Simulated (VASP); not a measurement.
Input of a VASP 6.6.1 run:

File INCAR:

```
SYSTEM = Co
PREC = Accurate ; ENCUT = 600
EDIFF = 1E-6 ; ISMEAR = -1
SIGMA = 0.1 ; LREAL = .False.
LASPH = .True. ; NELM = 60
ALGO = Normal ; ISIF = 3
LWAVE = .False. ; LCHARG = .False.
GGA = PS ; IBRION = 2
NSW = 80 ; EDIFFG = -0.01
```

The input KPOINTS:

```
Automatic mesh
0
Gamma
  14 14 4
  0 0 0
```

Contents of POSCAR:

```
Co
1.0
    2.5018845205      0.0000000000      0.0000000000
   -1.2509422603      2.1666955521      0.0000000000
    0.0000000000      0.0000000000      8.1711548441
Co
4
Direct
    0.0000000000      0.0000000000      0.0000000000
    0.0000000000      0.0000000000      0.5000000000
    0.3333333333      0.6666666667      0.2500000000
    0.6666666667      0.3333333333      0.7500000000
```

Potentials or basis: VASP PAW PBE potentials, release 64 (Co).

The run is started by

```console
$ cat potpaw_PBE.64/Co/POTCAR > POTCAR
$ mpirun -np 1 vasp_std > vasp.out
```

**Question.** Estimate the relaxed volume.

**Answer.** 9.88 Å³/atom.

**Question.** What does it give for the relaxed cell?

**Answer.** a = 2.411 Å, b = 2.411 Å, c = 7.848 Å, α = 90.00°, β = 90.00°, γ = 120.00°.

**Question.** What does it give for the space group after relaxing (to 0.1 Å)?

**Answer.** P6_3/mmc (No. 194).

Final structure:
```cif
data_structure
_symmetry_space_group_name_H-M 'P 1'
_symmetry_Int_Tables_number 1
_cell_length_a 2.4114
_cell_length_b 2.4114
_cell_length_c 7.8481
_cell_angle_alpha 90.000
_cell_angle_beta 90.000
_cell_angle_gamma 120.000
_cell_volume 39.52
loop_
_atom_site_label
_atom_site_type_symbol
_atom_site_fract_x
_atom_site_fract_y
_atom_site_fract_z
_atom_site_occupancy
Co1 Co 0.00000 0.00000 0.00000 1
Co2 Co 0.00000 0.00000 0.50000 1
Co3 Co 0.33333 0.66667 0.25000 1
Co4 Co 0.66667 0.33333 0.75000 1
```

Caveat: the highest band isn't always empty, so the run may have too few bands; the PAW data sets were made with another functional, which shifts forces and pressure a little; the run has no spin polarisation. Spin polarisation is off, so any magnetic state and its effect on volume and gap are missing.

Time and hardware: the PBEsol cell relaxation behind this (4 atoms in its input) took 6.7 min on one MPI rank of Intel Xeon Platinum 8488C (Sapphire Rapids). The host was shared with other jobs, which can slow a run.

A second look at the settings:

The output of the VASP run above holds a warning:

```
Your highest band is occupied at some k-points! Unless you are
performing a calculation for an insulator or semiconductor, without
unoccupied bands, you have included TOO FEW BANDS!! Please increase
the parameter NBANDS in file INCAR to ensure that the highest band
is unoccupied at all k-points. It is always recommended to include
a few unoccupied bands to accelerate the convergence of
molecular-dynamics runs (even for insulators or semiconductors),
since the presence of unoccupied bands improves wavefunction
prediction and helps to suppress 'band-crossings'.
```

With 22 bands the highest one wasn't always empty. A run without an empty band can't tell whether further states should be occupied, and if they should, its results are off.

So the calculation was run again with this line in the INCAR, and nothing else changed:

```
NBANDS = 31
```

The warning no longer appears.

|  | first run | second run |
| --- | --- | --- |
| relaxed volume per atom (Å³) | 9.88 | 9.88 |
| relaxed length of the first cell vector (Å) | 2.411 | 2.411 |
| relaxed length of the third cell vector (Å) | 7.848 | 7.849 |

Here the values hardly move, which could only be known by checking.

Both runs used VASP 6.6.1, the later one in a build with local bug fixes. The second took 246 s on one core of an Intel Xeon 6975P-C, on a shared host.
